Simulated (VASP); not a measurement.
# CdTe (F-43m) in VASP: notebook, part 2 of 2

VASP 6.6.1. The steps go on from the part before.

### Step 3. G0W0 quasiparticle levels, LDA

POSCAR reads:

```
CdTe
1.0
    0.0000000000      3.2799551172      3.2799551172
    3.2799551172      0.0000000000      3.2799551172
    3.2799551172      3.2799551172      0.0000000000
Cd Te
1 1
Direct
    0.0000000000      0.0000000000      0.0000000000
    0.2500000000      0.2500000000      0.2500000000
```

INCAR.step1 reads:

```
PREC     = Accurate       # precision mode
ENCUT    = 500            # plane-wave cutoff, eV
EDIFF    = 1E-8           # SCF threshold, eV
ISMEAR   = 0              # smearing method
SIGMA    = 0.01           # smearing width, eV
LREAL    = False          # projectors in reciprocal space
LASPH    = True           # aspherical terms in the spheres
NELM     = 60             # most SCF steps
ALGO     = Normal         # electronic algorithm
LWAVE    = True           # write WAVECAR
LCHARG   = False          # write CHGCAR
GGA      = CA             # functional
```

INCAR.step2 reads:

```
PREC     = Accurate       # precision mode
ENCUT    = 500            # plane-wave cutoff, eV
EDIFF    = 1E-8           # SCF threshold, eV
ISMEAR   = 0              # smearing method
SIGMA    = 0.01           # smearing width, eV
LREAL    = False          # projectors in reciprocal space
LASPH    = True           # aspherical terms in the spheres
NELM     = 1              # most SCF steps
ALGO     = Exact          # electronic algorithm
LWAVE    = True           # write WAVECAR
LCHARG   = False          # write CHGCAR
GGA      = CA             # functional
NBANDS   = 69             # bands
LOPTICS  = True           # frequency-dependent dielectric function
ISTART   = 1
```

INCAR.step3 reads:

```
PREC     = Accurate       # precision mode
ENCUT    = 500            # plane-wave cutoff, eV
EDIFF    = 1E-8           # SCF threshold, eV
ISMEAR   = 0              # smearing method
SIGMA    = 0.01           # smearing width, eV
LREAL    = False          # projectors in reciprocal space
LASPH    = True           # aspherical terms in the spheres
ALGO     = EVGW0          # electronic algorithm
LWAVE    = False          # write WAVECAR
LCHARG   = False          # write CHGCAR
GGA      = CA             # functional
NELMGW   = 1            
NBANDS   = 69             # bands
ENCUTGW  = 80.0           # cutoff of the response function
NOMEGA   = 48             # frequency points
PRECFOCK = Fast         
ISTART   = 1            
NBANDSGW = 17
```

KPOINTS reads:

```
Automatic mesh
0
Gamma
  2 2 2
```

Potentials or basis: VASP PAW LDA potentials, release 64 (Cd_GW, Te_GW).

Launch:

```console
$ cat potpaw_LDA.64/Cd_GW/POTCAR potpaw_LDA.64/Te_GW/POTCAR > POTCAR
$ cp INCAR.step1 INCAR
$ mpirun -np 1 vasp_std > vasp.out
$ cp INCAR.step2 INCAR
$ mpirun -np 1 vasp_std > vasp.out
$ cp INCAR.step3 INCAR
$ mpirun -np 1 vasp_std > vasp.out
```

OUTCAR:

```text
PREC = Accurate
   ENCUT = 500
   EDIFF = 1E-8
   ISMEAR = 0
   LREAL = False
   LASPH = True
   GGA = CA
   NELMGW = 1
   ENCUTGW = 80.0
   PRECFOCK = Fast
   ISTART = 1

 ion  position               nearest neighbor table
   1  0.000  0.000  0.000-   2 2.84   2 2.84   2 2.84   2 2.84
   2  0.250  0.250  0.250-   1 2.84   1 2.84   1 2.84   1 2.84

  LATTYP: Found a face centered cubic cell.
 ALAT       =     6.5599102344

  Lattice vectors:

 A1 = (   0.0000000000,   3.2799551172,   3.2799551172)
 A2 = (   3.2799551172,   0.0000000000,   3.2799551172)
 A3 = (   3.2799551172,   3.2799551172,   0.0000000000)

Analysis of symmetry for initial positions (statically):
=====================================================================
 Subroutine PRICEL returns:
 Original cell was already a primitive cell.

 Routine SETGRP: Setting up the symmetry group for a
 face centered cubic supercell.

 Subroutine GETGRP returns: Found 24 space group operations
 (whereof 24 operations were pure point group operations)
 out of a pool of 48 trial point group operations.

The static configuration has the point symmetry T_d .

Analysis of symmetry for dynamics (positions and initial velocities):
=====================================================================
 Subroutine PRICEL returns:
 Original cell was already a primitive cell.

 Routine SETGRP: Setting up the symmetry group for a
 face centered cubic supercell.

 Subroutine GETGRP returns: Found 24 space group operations
[... 73 lines left out ...]
   ISTART =      1    job   : 0-new  1-cont  2-samecut
   ICHARG =      0    charge: 1-file 2-atom 10-const
   ISPIN  =      1    spin polarized calculation?
   LNONCOLLINEAR =      F non collinear calculations
   LSORBIT =      F    spin-orbit coupling
   LASPH  =      T    aspherical Exc in radial PAW
   ENCUT  =  500.0 eV  36.75 Ry    6.06 a.u.   8.46  8.46  8.46*2*pi/ulx,y,z
   NELM   =     60;   NELMIN=  2; NELMDL=  0     # of ELM steps
   EDIFF  = 0.1E-07   stopping-criterion for ELM
   LREAL  =      F    real-space projection
   EDIFFG = 0.1E-06   stopping-criterion for IOM
   NSW    =      0    number of steps for IOM
   IBRION =     -1    ionic relax: 0-MD 1-quasi-New 2-CG
   NFREE  =      0    steps in history (QN), initial steepest desc. (CG)
   ISIF   =      0    stress and relaxation
   ISYM   =      3    0-nonsym 1-usesym 2-fastsym
   POTIM  = 0.5000    time-step for ionic-motion
   TEBEG  =    0.0;   TEEND  =   0.0 temperature during run
   PSTRESS=    0.0 pullay stress
   NELECT =      18.0000    total number of electrons
   NUPDOWN=      -1.0000    fix difference up-down
   EMIN   =  10.00;   EMAX   =-10.00  energy-range for DOS
   EFERMI =   0.00;   METHOD = LEGACY
   ISMEAR =     0;   SIGMA  =   0.01  broadening in eV -4-tet -1-fermi 0-gaus
   EFERMI_NEDOS =   21; number of points for ismear=-14 and -15
   IALGO  =     38    algorithm
   IMIX   =      4    mixing-type and parameters
     AMIX     =   0.40;   BMIX     =  1.00
     AMIX_MAG =   1.60;   BMIX_MAG =  1.00
  volume/ion in A,a.u.               =      35.29       238.12
  Fermi-wavevector in a.u.,A,eV,Ry     =   1.038216  1.961944 14.665621  1.077893
  Thomas-Fermi vector in A             =   2.172690
   LORBIT       =      0    0 simple, 1 ext, 2 COOP (PROOUT), +10 PAW based schemes
   GGA     = CA    functional components
   LHFCALC =     T    Hartree Fock is set to
   PRECFOCK=fast      Normal, Fast or Accurate (Low or Medium for compatibility)
   ENCUT4O =  -1.0   cutoff for four orbital integrals eV
   NKREDX  =     1    reduce k-point grid by
   NKREDY  =     1    reduce k-point grid by
   NKREDZ  =     1    reduce k-point grid by
   AEXX    =    1.0000 exact exchange contribution
   HFSCREEN=    0.0000 screening length (either q_TF or 0.3 A-1)
   HFSCREENC=   0.0000 screening length for correlation (either q_TF or 0.3 A-1)
   ENCUTFOCK=  -1.0 apply spherical cutoff to Coloumb kernel
   IVDW    =     0    specifies the selected vdW correction
   LEPSILON=     F    determine dielectric tensor
   LRPA    =     F    only Hartree local field effects (RPA)
   LRPAFORCE           =     F    calculate RPA forces
   ENCUTGW             =  80.0    cutoff for response function in eV
   ENCUTGWSOFT         =  64.0    soft cutoff for Coulomb kernel in GW response function in eV
   ENCUTLF             =  -1.0    cutoff for local field effects
   NELMGW              =     1    number of iterations in solving QP/BSE equation
   NELMHF              =     1    number of iterations in the inner HF iteration
   NKREDLFX            =     1    NKREDLFY  =   1   NKREDLFZ  =   1
 non-spin polarized calculation
 Gauss-broadening in eV      SIGMA  =   0.01
  energy-cutoff  :      500.00
  volume of cell :       70.57
 maximum number of plane-waves:      1807
 NGX is ok and might be reduce to    36
  NGX = 18; NGY = 18; NGZ = 18
   NGX = 17   NGY = 17   NGZ = 17
 maximum number of plane-waves:       120
 NGX is ok and might be reduce to    14

 QP shifts <psi_nk| G(iteration)W_0 |psi_nk>: iteration 1
 for sc-GW calculations column KS-energies equals QP-energies in previous step
 and V_xc(KS)=  KS-energies - (<T + V_ion + V_H > + <T+V_H+V_ion>^1  + <V_x>^1)

 k-point   1 :       0.0000    0.0000    0.0000
  band No.  KS-energies  QP-energies   sigma(KS)   V_xc(KS)     V^pw_x(r,r')   Z            occupation Imag(sigma)

      1      -7.9594      -7.8255     -10.9861     -11.1816     -17.1201       0.6846       2.0000       1.0829
      2      -5.4992      -6.6776     -16.9735     -15.3215     -23.0540       0.7133       2.0000       0.6010
      3      -5.4992      -6.6776     -16.9735     -15.3215     -23.0540       0.7133       2.0000       0.6010
      4      -5.4992      -6.6776     -16.9735     -15.3215     -23.0540       0.7133       2.0000       0.6010
      5      -5.2865      -6.4832     -17.1891     -15.5145     -23.2051       0.7146       2.0000       0.5483
      6      -5.2865      -6.4832     -17.1891     -15.5145     -23.2051       0.7146       2.0000       0.5483
[... 38 lines left out ...]
      3      -5.3600      -6.5633     -17.2059     -15.5276     -23.2826       0.7170       2.0000       0.5963
      4      -5.3600      -6.5633     -17.2059     -15.5276     -23.2826       0.7170       2.0000       0.5963
      5      -5.2593      -6.4611     -17.2263     -15.5563     -23.2508       0.7197       2.0000       0.5470
      6      -4.7620      -5.7416     -16.2158     -14.9036     -21.9742       0.7465       2.0000       0.6117
[... 9 lines left out ...]
     16      14.4025      14.9048      -8.3522      -8.9896      -3.5321       0.7879       0.0000      -0.3275
     17      14.4025      14.9048      -8.3522      -8.9896      -3.5321       0.7879       0.0000      -0.3275
```

OUTCAR.step2:

```text
PREC = Accurate
   ENCUT = 500
   EDIFF = 1E-8
   ISMEAR = 0
   LREAL = False
[... 604 lines left out ...]
     0.00000  1100.00327  1100.00327  1100.00327    -0.00000    -0.00000    -0.00000
     0.67741  -442.93105  -442.93105  -442.93105    -0.00000    -0.00000    -0.00000
     1.35482   -66.42670   -66.42670   -66.42670    -0.00000    -0.00000    -0.00000
     2.03222    53.15765    53.15765    53.15765    -0.00000    -0.00000    -0.00000
     2.70963   -43.05809   -43.05809   -43.05809     0.00000     0.00000     0.00000
     3.38704   -10.10369   -10.10369   -10.10369     0.00000     0.00000     0.00000
[... 92 lines left out ...]
    66.38599     0.82736     0.82736     0.82736     0.00000     0.00000     0.00000
    67.06340     0.83181     0.83181     0.83181     0.00000     0.00000     0.00000
```

Wall time 65 s (1 thread of Intel Xeon 8259CL, shared host); peak memory 0.61 GiB.

What came out:

```yaml
Band_gap_on_the_k_mesh_mean-field_level: 0.25 eV, direct
Quasiparticle_gap: 1.10 eV
Least_direct_quasiparticle_gap: 1.10 eV
```

Caveat: the k points lie up to 0.83 Å⁻¹ apart; screening cutoff and mesh are small and nothing is extrapolated, so the quasiparticle values aren't converged; spin-orbit coupling is left out, which moves the levels of the heavy elements.

A closer look at the VASP input:

There is a warning in the output of the VASP run above:

```
Automatic setting of frequency mesh for GW failed. Frequency mesh
properly not suitable for determining QP energies. Consider
increasing number of kpoints.
```

The frequency grid, with NOMEGA = 48 and OMEGAMAX left to VASP, is too coarse for a Kohn–Sham gap of 0.25 eV. The warning speaks of k-points, but it appears when OMEGAMAX/NOMEGA is more than about half the Kohn–Sham gap, and a denser frequency grid ends it on the same k mesh.

The run was repeated with these lines in the INCAR, and nothing else changed:

```
NOMEGA = 272
OMEGAMAX = 30
```

The warning no longer appears. A third run, with NOMEGA = 416, tests whether that is enough.

|  | first run | second run | third run |
| --- | --- | --- | --- |
| quasiparticle gap (eV) | 1.10 | 1.11 | 1.02 |

The gap is not yet settled: the two finer grids differ by 0.09 eV. VASP's default broadening (CSHIFT) shrinks with the grid's spacing, so finer grids also sharpen the poles, and the three values, 1.02 to 1.11 eV, show the uncertainty from this source. The k mesh, the bands and the response cutoff are unchanged, so this says nothing about their convergence.

All runs used VASP 6.6.1, the later ones in a build with local bug fixes that don't change this comparison. The second took 38 s on one core of an Intel Xeon 6975P-C, on a shared host.
